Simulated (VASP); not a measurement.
# TiO2 (Rutile): GW quasiparticle gap, part 3 of 4

How does the gap of TiO2 (Rutile) change from the starting functional to GW? The cell is of the rutile type, one of the forms listed for this formula. The start is a cell from a database of measured crystal structures.

VASP 6.6.1, plane waves and PAW; the level of theory is named at each step.

Still holding for the runs below: This run has no spin polarisation, although Ti can carry a moment.

So far, quasiparticle gap on the mesh (eV): step 3 (G0W0, ENCUTGW 70, bands in the sums 88) 3.55; step 5 (G0W0, ENCUTGW 85, bands in the sums 112) 3.45. Also gap on the k-mesh (eV): step 2 (empty bands) 1.88.

## (6) Empty bands

This step: PBE, no spin polarisation; plane waves and PAW (Ti_sv_GW, O_GW) (VASP 6.6.1).

The empty bands are made again, for the run that follows.

Contents of INCAR:

```
SYSTEM = TiO2
PREC = Accurate
ENCUT = 440
ISMEAR = 0
SIGMA = 0.01
LREAL = .FALSE.
GGA = PE
NBANDS = 144
LASPH = .TRUE.
ALGO = Exact
NELM = 1
LWAVE = .TRUE.
LCHARG = .FALSE.
LOPTICS = .TRUE.
NEDOS = 1000
CSHIFT = 0.1
```

Contents of POSCAR:

```
TiO2
1.0
    4.5922000000      0.0000000000      0.0000000000
    0.0000000000      4.5922000000      0.0000000000
    0.0000000000      0.0000000000      2.9574000000
Ti O
2 4
Direct
    0.5000000000      0.5000000000      0.5000000000
    0.0000000000      0.0000000000      0.0000000000
    0.8049600000      0.1950400000      0.5000000000
    0.6950400000      0.6950400000      0.0000000000
    0.1950400000      0.8049600000      0.5000000000
    0.3049600000      0.3049600000      0.0000000000
```

Contents of KPOINTS:

```
Automatic mesh
0
Gamma
4 4 4
0 0 0
```

PAW data sets: Ti_sv_GW and O_GW (PBE family, release 64).

Launch:

```console
$ mpirun -np 8 vasp_std
```

The program printed:

```text
[banner, memory and clock lines left out]
running    8 mpi-ranks, on    1 nodes
[...]
[... a notice as in an earlier step ...]

 LDA part: xc-table for (Slater+PW92), standard interpolation
 found WAVECAR, reading the header
  number of bands has changed, file:    30 present:   144
  trying to continue reading WAVECAR, but it might fail
 POSCAR, INCAR and KPOINTS ok, starting setup
[...]
reading WAVECAR
 random initialization beyond band           30
 the WAVECAR file was read successfully
 initial charge from wavefunction
 entering main loop
       N       E                     dE             d eps       ncg     rms          rms(c)
DIA:   1    -0.582075834728E+02   -0.58208E+02    0.00000E+00     0   0.000E+00
   1 F= -.58207583E+02 E0= -.58207583E+02  d E =-.237666E-11
 writing wavefunctions
 optical routines
 imaginary and real dielectric function
 recalculating local potential from charge density
 direction            1
 direction            2
 direction            3
```

Wall time 21 s (8 MPI ranks of Intel Xeon Platinum 8375C at 2.90GHz (Ice Lake), shared host); peak memory 1.9 GiB; 2.6 min of CPU time.

From OUTCAR (step 6):

```text
  Total        0.5018788      0.5018788      0.3815842      0.0000000      0.0000000      0.0000000
  in kB       12.8931123     12.8931123      9.8027800      0.0000000      0.0000000      0.0000000
  external PRESSURE =      11.8630015 kB  Pullay stress =       0.0000000 kB

 POSITION                                       TOTAL-FORCE (eV/Angst)
 -----------------------------------------------------------------------------------
      2.29610      2.29610      1.47870        -0.000000      0.000000      0.000000
      0.00000      0.00000      0.00000        -0.000000      0.000000      0.000000
      3.69654      0.89566      1.47870        -0.071695      0.071695      0.000000
      3.19176      3.19176      0.00000         0.071695      0.071695      0.000000
      0.89566      3.69654      1.47870         0.071695     -0.071695      0.000000
      1.40044      1.40044      0.00000        -0.071695     -0.071695     -0.000000
 -----------------------------------------------------------------------------------
    total drift:                                0.000000     -0.000000     -0.000000

  FREE ENERGIE OF THE ION-ELECTRON SYSTEM (eV)
  ---------------------------------------------------
  free  energy   TOTEN  =       -58.2075834728 eV

  energy  without entropy=      -58.2075834728  energy(sigma->0) =      -58.20758347

[... 1 part as in an earlier step ...]

[... 2 further parts left out ...]
[key lines of the parts left out:]
E-fermi :   4.8838
```

WAVECAR now holds 144 bands for 48 electrons.

## (7) G0W0, ENCUTGW 100, bands in the sums 144

This step: G0W0 on PBE, no spin polarisation; plane waves and PAW (Ti_sv_GW, O_GW) (VASP 6.6.1).

ENCUTGW rises to 100 eV and the bands with it, to about the number of plane waves under that cutoff.

Contents of INCAR:

```
SYSTEM = TiO2
PREC = Accurate
ENCUT = 440
ISMEAR = 0
SIGMA = 0.01
LREAL = .FALSE.
GGA = PE
NBANDS = 144
LASPH = .TRUE.
ALGO = EVGW0
NELMGW = 1
ENCUTGW = 100
NOMEGA = 64
PRECFOCK = Fast
NBANDSGW = 32
LWAVE = .FALSE.
LCHARG = .FALSE.
```

POSCAR is that of step 6.

KPOINTS is that of step 6.

Launch:

```console
$ mpirun -np 8 vasp_std
```

The program printed:

```text
[banner, memory and clock lines left out]
running    8 mpi-ranks, on    1 nodes
[...]
[... a notice as in an earlier step ...]

|                                                                             |
|           W    W    AA    RRRRR   N    N  II  N    N   GGGG   !!!           |
|           W    W   A  A   R    R  NN   N  II  NN   N  G    G  !!!           |
|           W    W  A    A  R    R  N N  N  II  N N  N  G       !!!           |
|           W WW W  AAAAAA  RRRRR   N  N N  II  N  N N  G  GGG   !            |
|           WW  WW  A    A  R   R   N   NN  II  N   NN  G    G                |
|           W    W  A    A  R    R  N    N  II  N    N   GGGG   !!!           |
|                                                                             |
|     The default for ENCUTGWSOFT is different in this version of VASP.       |
|     please manually set ENCUTGWSOFT =100 in the INCAR file.                 |
|                                                                             |

[...]
total number of BLAS operations       1599.64 Gflops
NQ=  14    0.2500    0.0000    0.5000,
|.........|.........|.........|.........|.........|.........|.........|.........
 performed      10461000 updates of chi_q(r,r)
 total number of BLAS operations       1721.44 Gflops
NQ=  15    0.5000    0.0000    0.5000,
|.........|.........|.........|.........|.........|.........|.........|.........
 performed      11106000 updates of chi_q(r,r)
 total number of BLAS operations       1822.59 Gflops
NQ=  16    0.2500    0.2500    0.5000,
|.........|.........|.........|.........|.........|.........|.........|.........
 performed      11806000 updates of chi_q(r,r)
 total number of BLAS operations       1929.30 Gflops
NQ=  17    0.5000    0.2500    0.5000,
|.........|.........|.........|.........|.........|.........|.........|.........
 performed      12653000 updates of chi_q(r,r)
 total number of BLAS operations       2062.25 Gflops
NQ=  18    0.5000    0.5000    0.5000,
|.........|.........|.........|.........|.........|.........|.........|.........
 performed      13187000 updates of chi_q(r,r)
 total number of BLAS operations       2161.05 Gflops
 resolving degeneracies of screened two electron integrals

 calculate QP shifts <psi_nk| G(iteration)W_0 |psi_nk>: iteration 1
 entering main loop
[key lines of the parts left out:]
E-fermi :   5.7821
```

Elapsed: 5.1 min, on 8 MPI ranks; peak memory 1.8 GiB.

OUTCAR, selected parts (step 7):

```text
 QP shifts <psi_nk| G(iteration)W_0 |psi_nk>: iteration 1
 for sc-GW calculations column KS-energies equals QP-energies in previous step
 and V_xc(KS)=  KS-energies - (<T + V_ion + V_H > + <T+V_H+V_ion>^1  + <V_x>^1)
 k-point   1 :       0.0000    0.0000    0.0000
  band No.  KS-energies  QP-energies   sigma(KS)   V_xc(KS)     V^pw_x(r,r')   Z            occupation Imag(sigma)
    ...
     21       4.1372       4.0650     -20.6233     -20.5236     -25.3393       0.7245       2.0000       0.2720
     22       4.3940       4.4148     -20.3649     -20.3937     -24.9803       0.7225       2.0000       0.2705
     23       4.3940       4.4148     -20.3649     -20.3937     -24.9803       0.7225       2.0000       0.2705
     24       4.8420       4.8620     -20.1289     -20.1569     -24.8998       0.7108       2.0000       0.2871
     25       6.7222       8.3312     -17.3476     -19.5936     -11.2112       0.7164       0.0000      -0.3153
     26       7.0306       8.5389     -17.1697     -19.2732     -11.2766       0.7170       0.0000      -0.3126
     27       7.2580       8.8240     -17.6717     -19.9102     -11.3917       0.6996       0.0000      -0.3430
     28       7.3492       8.9746     -17.9221     -20.2413     -11.4264       0.7008       0.0000      -0.3493
    ...

[... 1 part as in an earlier step ...]

[... 2 further parts left out ...]
[key lines of the parts left out:]
E-fermi :   5.7821
```

The gap is now 3.396 eV, -52 meV against the GW run before.

## (8) Empty bands

This step: PBE, no spin polarisation; plane waves and PAW (Ti_sv_GW, O_GW) (VASP 6.6.1).

The empty bands are made again, for the run that follows.

Contents of INCAR:

```
SYSTEM = TiO2
PREC = Accurate
ENCUT = 440
ISMEAR = 0
SIGMA = 0.01
LREAL = .FALSE.
GGA = PE
NBANDS = 192
LASPH = .TRUE.
ALGO = Exact
NELM = 1
LWAVE = .TRUE.
LCHARG = .FALSE.
LOPTICS = .TRUE.
NEDOS = 1000
CSHIFT = 0.1
```

POSCAR is that of step 7.

KPOINTS is that of step 7.

Launch:

```console
$ mpirun -np 8 vasp_std
```

The program printed:

```text
[banner, memory and clock lines left out]
running    8 mpi-ranks, on    1 nodes
[...]
[... a notice as in an earlier step ...]

 LDA part: xc-table for (Slater+PW92), standard interpolation
 found WAVECAR, reading the header
  number of bands has changed, file:    30 present:   192
  trying to continue reading WAVECAR, but it might fail
 POSCAR, INCAR and KPOINTS ok, starting setup
[...]
reading WAVECAR
 random initialization beyond band           30
 the WAVECAR file was read successfully
 initial charge from wavefunction
 entering main loop
       N       E                     dE             d eps       ncg     rms          rms(c)
[... 1 cycle as in an earlier step ...]
   1 F= -.58207583E+02 E0= -.58207583E+02  d E =-.236961E-28
 writing wavefunctions
 optical routines
 imaginary and real dielectric function
 recalculating local potential from charge density
 direction            1
 direction            2
 direction            3
```

Run time: 18 s. Hardware: 8 MPI ranks; peak memory 2 GiB.

Parts of OUTCAR (step 8):

```text
  Total        0.5018788      0.5018788      0.3815842      0.0000000      0.0000000      0.0000000
  in kB       12.8931125     12.8931125      9.8027801      0.0000000      0.0000000      0.0000000
  external PRESSURE =      11.8630017 kB  Pullay stress =       0.0000000 kB

 POSITION                                       TOTAL-FORCE (eV/Angst)
 -----------------------------------------------------------------------------------
      2.29610      2.29610      1.47870         0.000000      0.000000     -0.000000
      0.00000      0.00000      0.00000         0.000000      0.000000     -0.000000
      3.69654      0.89566      1.47870        -0.071695      0.071695     -0.000000
      3.19176      3.19176      0.00000         0.071695      0.071695     -0.000000
      0.89566      3.69654      1.47870         0.071695     -0.071695      0.000000
      1.40044      1.40044      0.00000        -0.071695     -0.071695      0.000000
 -----------------------------------------------------------------------------------
    total drift:                                0.000000     -0.000000     -0.000000

[... 3 parts as in an earlier step ...]

[... 2 further parts left out ...]
[key lines of the parts left out:]
E-fermi :   4.9173
```

WAVECAR now holds 192 bands for 48 electrons.

## (9) G0W0, ENCUTGW 120, bands in the sums 192

This step: G0W0 on PBE, no spin polarisation; plane waves and PAW (Ti_sv_GW, O_GW) (VASP 6.6.1).

ENCUTGW rises to 120 eV and the bands with it, to about the number of plane waves under that cutoff.

Contents of INCAR:

```
SYSTEM = TiO2
PREC = Accurate
ENCUT = 440
ISMEAR = 0
SIGMA = 0.01
LREAL = .FALSE.
GGA = PE
NBANDS = 192
LASPH = .TRUE.
ALGO = EVGW0
NELMGW = 1
ENCUTGW = 120
NOMEGA = 64
PRECFOCK = Fast
NBANDSGW = 32
LWAVE = .FALSE.
LCHARG = .FALSE.
```

POSCAR is that of step 8.

KPOINTS is that of step 8.

Launch:

```console
$ mpirun -np 8 vasp_std
```

The program printed:

```text
[banner, memory and clock lines left out]
running    8 mpi-ranks, on    1 nodes
[...]
[... a notice as in an earlier step ...]

|                                                                             |
|           W    W    AA    RRRRR   N    N  II  N    N   GGGG   !!!           |
|           W    W   A  A   R    R  NN   N  II  NN   N  G    G  !!!           |
|           W    W  A    A  R    R  N N  N  II  N N  N  G       !!!           |
|           W WW W  AAAAAA  RRRRR   N  N N  II  N  N N  G  GGG   !            |
|           WW  WW  A    A  R   R   N   NN  II  N   NN  G    G                |
|           W    W  A    A  R    R  N    N  II  N    N   GGGG   !!!           |
|                                                                             |
|     The default for ENCUTGWSOFT is different in this version of VASP.       |
|     please manually set ENCUTGWSOFT =120 in the INCAR file.                 |
|                                                                             |

[...]
total number of BLAS operations       3704.92 Gflops
NQ=  14    0.2500    0.0000    0.5000,
|.........|.........|.........|.........|.........|.........|.........|.........
 performed      14299000 updates of chi_q(r,r)
 total number of BLAS operations       4017.77 Gflops
NQ=  15    0.5000    0.0000    0.5000,
|.........|.........|.........|.........|.........|.........|.........|.........
 performed      15183000 updates of chi_q(r,r)
 total number of BLAS operations       4257.40 Gflops
NQ=  16    0.2500    0.2500    0.5000,
|.........|.........|.........|.........|.........|.........|.........|.........
 performed      16141000 updates of chi_q(r,r)
 total number of BLAS operations       4534.20 Gflops
NQ=  17    0.5000    0.2500    0.5000,
|.........|.........|.........|.........|.........|.........|.........|.........
 performed      17296000 updates of chi_q(r,r)
 total number of BLAS operations       4833.60 Gflops
NQ=  18    0.5000    0.5000    0.5000,
|.........|.........|.........|.........|.........|.........|.........|.........
 performed      18033000 updates of chi_q(r,r)
 total number of BLAS operations       5016.30 Gflops
 resolving degeneracies of screened two electron integrals

 calculate QP shifts <psi_nk| G(iteration)W_0 |psi_nk>: iteration 1
 entering main loop
[key lines of the parts left out:]
E-fermi :   5.7821
```

Elapsed: 5.1 min, on 8 MPI ranks; peak memory 2 GiB; 41 min of CPU time.

Parts of OUTCAR (step 9):

```text
 QP shifts <psi_nk| G(iteration)W_0 |psi_nk>: iteration 1
 for sc-GW calculations column KS-energies equals QP-energies in previous step
 and V_xc(KS)=  KS-energies - (<T + V_ion + V_H > + <T+V_H+V_ion>^1  + <V_x>^1)
 k-point   1 :       0.0000    0.0000    0.0000
  band No.  KS-energies  QP-energies   sigma(KS)   V_xc(KS)     V^pw_x(r,r')   Z            occupation Imag(sigma)
    ...
     21       4.1372       3.9668     -20.7595     -20.5236     -25.3393       0.7227       2.0000       0.2697
     22       4.3940       4.3121     -20.5073     -20.3937     -24.9803       0.7205       2.0000       0.2680
     23       4.3940       4.3121     -20.5073     -20.3937     -24.9803       0.7205       2.0000       0.2680
     24       4.8420       4.7668     -20.2631     -20.1569     -24.8998       0.7085       2.0000       0.2855
     25       6.7222       8.1912     -17.5396     -19.5936     -11.2112       0.7152       0.0000      -0.3191
     26       7.0306       8.4099     -17.3470     -19.2732     -11.2766       0.7160       0.0000      -0.3157
     27       7.2580       8.6792     -17.8721     -19.9102     -11.3917       0.6973       0.0000      -0.3480
     28       7.3492       8.8314     -18.1192     -20.2413     -11.4264       0.6984       0.0000      -0.3538
    ...

[... 1 part as in an earlier step ...]

[... 2 further parts left out ...]
[key lines of the parts left out:]
E-fermi :   5.7821
```

The gap is now 3.354 eV, -42 meV against the GW run before.

## (10) Empty bands

This step: PBE, no spin polarisation; plane waves and PAW (Ti_sv_GW, O_GW) (VASP 6.6.1).

The empty bands are made again, for the run that follows.

Contents of INCAR:

```
SYSTEM = TiO2
PREC = Accurate
ENCUT = 440
ISMEAR = 0
SIGMA = 0.01
LREAL = .FALSE.
GGA = PE
NBANDS = 240
LASPH = .TRUE.
ALGO = Exact
NELM = 1
LWAVE = .TRUE.
LCHARG = .FALSE.
LOPTICS = .TRUE.
NEDOS = 1000
CSHIFT = 0.1
```

POSCAR is that of step 9.

KPOINTS is that of step 9.

Launch:

```console
$ mpirun -np 8 vasp_std
```

The program printed:

```text
[banner, memory and clock lines left out]
running    8 mpi-ranks, on    1 nodes
[...]
[... a notice as in an earlier step ...]

 LDA part: xc-table for (Slater+PW92), standard interpolation
 found WAVECAR, reading the header
  number of bands has changed, file:    30 present:   240
  trying to continue reading WAVECAR, but it might fail
 POSCAR, INCAR and KPOINTS ok, starting setup
[...]
reading WAVECAR
 random initialization beyond band           30
 the WAVECAR file was read successfully
 initial charge from wavefunction
 entering main loop
       N       E                     dE             d eps       ncg     rms          rms(c)
DIA:   1    -0.582075834723E+02   -0.58208E+02    0.00000E+00     0   0.000E+00
   1 F= -.58207583E+02 E0= -.58207583E+02  d E =-.809279-141
 writing wavefunctions
 optical routines
 imaginary and real dielectric function
 recalculating local potential from charge density
 direction            1
 direction            2
 direction            3
```

Elapsed: 19 s, on 8 MPI ranks; peak memory 2 GiB.

Parts of OUTCAR (step 10):

```text
  Total        0.5018788      0.5018788      0.3815842      0.0000000      0.0000000      0.0000000
  in kB       12.8931124     12.8931124      9.8027800      0.0000000      0.0000000      0.0000000
  external PRESSURE =      11.8630016 kB  Pullay stress =       0.0000000 kB

 POSITION                                       TOTAL-FORCE (eV/Angst)
 -----------------------------------------------------------------------------------
      2.29610      2.29610      1.47870         0.000000      0.000000      0.000000
      0.00000      0.00000      0.00000         0.000000      0.000000      0.000000
      3.69654      0.89566      1.47870        -0.071695      0.071695      0.000000
      3.19176      3.19176      0.00000         0.071695      0.071695      0.000000
      0.89566      3.69654      1.47870         0.071695     -0.071695     -0.000000
      1.40044      1.40044      0.00000        -0.071695     -0.071695     -0.000000
 -----------------------------------------------------------------------------------
    total drift:                                0.000000     -0.000000     -0.000000

  FREE ENERGIE OF THE ION-ELECTRON SYSTEM (eV)
  ---------------------------------------------------
  free  energy   TOTEN  =       -58.2075834723 eV

  energy  without entropy=      -58.2075834723  energy(sigma->0) =      -58.20758347

[... 1 part as in an earlier step ...]

[... 2 further parts left out ...]
[key lines of the parts left out:]
E-fermi :   5.0197
```

WAVECAR now holds 240 bands for 48 electrons.

## Rerun on a finer frequency grid

The frequency grid of the run of step 9 drew no warning, which doesn't mean that it is fine enough. With NOMEGA = 64 and the range left to VASP, the grid reaches 406 eV, and near 10 eV its points lie 0.75 eV apart. Unless CSHIFT is set, fewer frequencies also mean a wider broadening of the response, and a wide broadening shifts the quasiparticle levels.

The rerun takes more frequencies, sets the end of the grid's dense part (OMEGAMAX), and fixes CSHIFT so that grid and broadening can be tested one at a time. After a fresh ground state and empty bands, the GW step runs with these changes:

```diff
-NOMEGA = 64
+NOMEGA = 384
+MAXMEM = 1400
+OMEGAMAX = 30
+CSHIFT = 0.2
```

MAXMEM only caps each rank's memory. The series that tests it:

| run | NOMEGA | OMEGAMAX (eV) | CSHIFT (eV) | spacing near 10 eV (eV) | gap (eV) | wall time |
| --- | --- | --- | --- | --- | --- | --- |
| first run | 64 | default | default | 0.75 | 3.354 | 5.1 min |
| the same again | 64 | default | default | 0.75 | 3.355 | 5.2 min |
| test | 192 | 30 | 0.4 | 0.31 | 3.232 | 4 min |
| test | 192 | 30 | 0.2 | 0.31 | 3.204 | 3.9 min |
| rerun | 384 | 30 | 0.2 | 0.15 | 3.212 | 4.4 min |

Doubling the grid from 192 to 384 points moves the gap by 8 meV. Halving the broadening from 0.4 to 0.2 eV moves it by 28 meV. So the frequency integration is now good to about 0.03 eV. The first run was on 8 MPI ranks of Intel Xeon Platinum 8375C at 2.90GHz (Ice Lake), shared host. The new runs used another build of VASP 6.6.1, on 8 MPI ranks of AMD EPYC (Zen 3) in a virtual machine, shared host.

Each of these GW runs was repeated in this way:

| run | first gap (eV) | rerun (eV) | change (eV) | direct gap (eV) | NOMEGA | last doubling (eV) | wall time, on various hosts |
| --- | --- | --- | --- | --- | --- | --- | --- |
| G0W0 on PBE, 88 bands, ENCUTGW 70 eV | 3.549 | 3.419 | -0.129 | 3.629 → 3.493 | 64 → 384 | +0.005 | 3.1 min (8 ranks) → 3.3 min (8 ranks) |
| G0W0 on PBE, 112 bands, ENCUTGW 85 eV | 3.449 | 3.318 | -0.130 | 3.519 → 3.389 | 64 → 384 | +0.008 | 3.9 min (8 ranks) → 3.3 min (8 ranks) |
| G0W0 on PBE, 144 bands, ENCUTGW 100 eV (step 7) | 3.396 | 3.260 | -0.136 | 3.469 → 3.338 | 64 → 384 | +0.008 | 5.1 min (8 ranks) → 5.2 min (8 ranks) |
| G0W0 on PBE, 192 bands, ENCUTGW 120 eV (step 9) | 3.354 | 3.212 | -0.142 | 3.424 → 3.280 | 64 → 384 | +0.008 | 5.1 min (8 ranks) → 4.4 min (8 ranks) |

The coarse grids put every gap too high, by 0.13 to 0.14 eV. The reruns' values replace them. Differences between these gaps change by up to 0.013 eV. Anything else that rests on VASP's first quasiparticle levels still carries the first grid's error. Convergence in the bands, the response cutoff and the k mesh is a separate matter, which this test doesn't settle.

(Continued in part 4 of 4.)

[Lines on the potential files, build, host, timing and source positions are cut from VASP's logs without a mark.]

[Logs are printed without paths, hosts, clocks, repeated set-up lines and the standing remarks that a program may print on its own settings, such as how far it seeks lower states.]

[Hosts, paths, dates, database ids (printed as entryN), source tags and the programs' standing remarks are cut or masked in the printed files.]

[Pressures printed for these runs are not shown converged in the cutoff: they can be off by several GPa and have the wrong sign.]
